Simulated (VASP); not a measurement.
# InP: G0W0, by functional

InP, F-43m (no. 216), 2 atoms in the cell.

| Functional | Quasiparticle gap on the mesh (eV) | Gap of the starting point on the mesh (eV) | Quasiparticle gap at the zone centre (eV) | Starting gap at the zone centre (eV) | Correction of the gap between the band edges on the mesh (eV) | Time (s) |
|---|---|---|---|---|---|---|
| LDA | 1.13 | 0.48 | 1.13 | 0.48 | 0.65 | 65 |
| PBE | 1.23 | 0.69 | 1.23 | 0.69 | 0.54 | 65 |
| PBEsol | 1.20 | 0.59 | 1.20 | 0.59 | 0.61 | 86 |
| r2SCAN | 1.46 | 1.14 | 1.46 | 1.14 | 0.32 | 88 |
| HSE06 | 1.64 | 1.53 | 1.64 | 1.53 | 0.11 | 400 |
| PBE0 | 1.88 | 2.23 | 1.88 | 2.23 | -0.35 | 321 |
| B3LYP | 1.70 | 1.83 | 1.70 | 1.83 | -0.13 | 334 |
| SCAN | 1.40 | 1.03 | 1.40 | 1.03 | 0.37 | 69 |

Limits: spin-orbit coupling is left out, which changes the gap somewhat with In; the mesh is coarse: the screening isn't converged, and the gap may still move by about 0.1 eV.

## Input of the first row

INCAR.step1:
```
PREC = Accurate
ENCUT = 350
ISMEAR = 0
SIGMA = 0.05
LASPH = T
LREAL = F
GGA = CA
ALGO = Normal
EDIFF = 1E-8
NELM = 150
LWAVE = T
LCHARG = F
KPAR = 4
```

INCAR.step2, as INCAR.step1 but for:
```
- ALGO = Normal
- NELM = 150
+ ALGO = Exact
+ NELM = 1
+ ISTART = 1
+ NBANDS = 240
+ LOPTICS = T
```

INCAR.step3:
```
PREC = Accurate
ENCUT = 350
ISMEAR = 0
SIGMA = 0.05
LASPH = T
LREAL = F
GGA = CA
ALGO = EVGW0
NBANDS = 240
NBANDSGW = 13
ENCUTGW = 160
NOMEGA = 48
PRECFOCK = Fast
ISTART = 1
LWAVE = F
LCHARG = F
NELMGW = 1
KPAR = 4
```

KPOINTS:
```
k-points
0
Gamma
  4 4 4
```

POSCAR:
```
InP
1.0
    0.0000000000      2.9305000000      2.9305000000
    2.9305000000      0.0000000000      2.9305000000
    2.9305000000      2.9305000000      0.0000000000
In P
1 1
Direct
    0.0000000000      0.0000000000      0.0000000000
    0.7500000000      0.7500000000      0.7500000000
```

Commands (each step's output is kept before the next begins):
```
cat potpaw_LDA.64/In_d_GW/POTCAR potpaw_LDA.64/P_GW/POTCAR > POTCAR
cp INCAR.step1 INCAR
mpirun -np 4 vasp_std > vasp.out
cp INCAR.step2 INCAR
mpirun -np 4 vasp_std > vasp.out
cp INCAR.step3 INCAR
mpirun -np 4 vasp_std > vasp.out
```

Changes of the last row against the first:
```
(all steps)
- GGA = CA
+ METAGGA = SCAN
+ LMIXTAU = True
- cat potpaw_LDA.64/In_d_GW/POTCAR potpaw_LDA.64/P_GW/POTCAR > POTCAR
+ cat potpaw_PBE.64/In_d_GW/POTCAR potpaw_PBE.64/P_GW/POTCAR > POTCAR
```

VASP 6.6.1 took 65 s on 4 cores (Intel Xeon 6975P-C (Granite Rapids)), a shared host.

Refining the calculation:

There is a warning in the output of one of the VASP runs behind these results (InP, GW on LDA, 4×4×4 mesh):

```
Automatic setting of frequency mesh for GW failed. Frequency mesh
properly not suitable for determining QP energies. Consider
increasing number of kpoints.
```

The frequency grid, with NOMEGA = 48 and OMEGAMAX left to VASP, is too coarse for a Kohn–Sham gap of 0.48 eV. The warning speaks of k-points, but it appears when OMEGAMAX/NOMEGA is more than about half the Kohn–Sham gap, and a denser frequency grid ends it on the same k mesh.

So the calculation was run again with these lines in the INCAR, and nothing else changed:

```
NOMEGA = 144
OMEGAMAX = 30
```

The warning no longer appears. A third run, with NOMEGA = 240, tests whether that is enough.

|  | first run | second run | third run |
| --- | --- | --- | --- |
| quasiparticle gap (eV) | 1.13 | 1.13 | 1.12 |

Here the coarse grid did little harm: the three gaps lie within 0.01 eV. That could only be known by checking. The k mesh, the bands and the response cutoff are unchanged, so this says nothing about their convergence.

All runs used VASP 6.6.1, the later ones in a build with local bug fixes that don't change this comparison. The second took 6.2 min on one core of an Intel Xeon Platinum 8259CL, on a shared host.
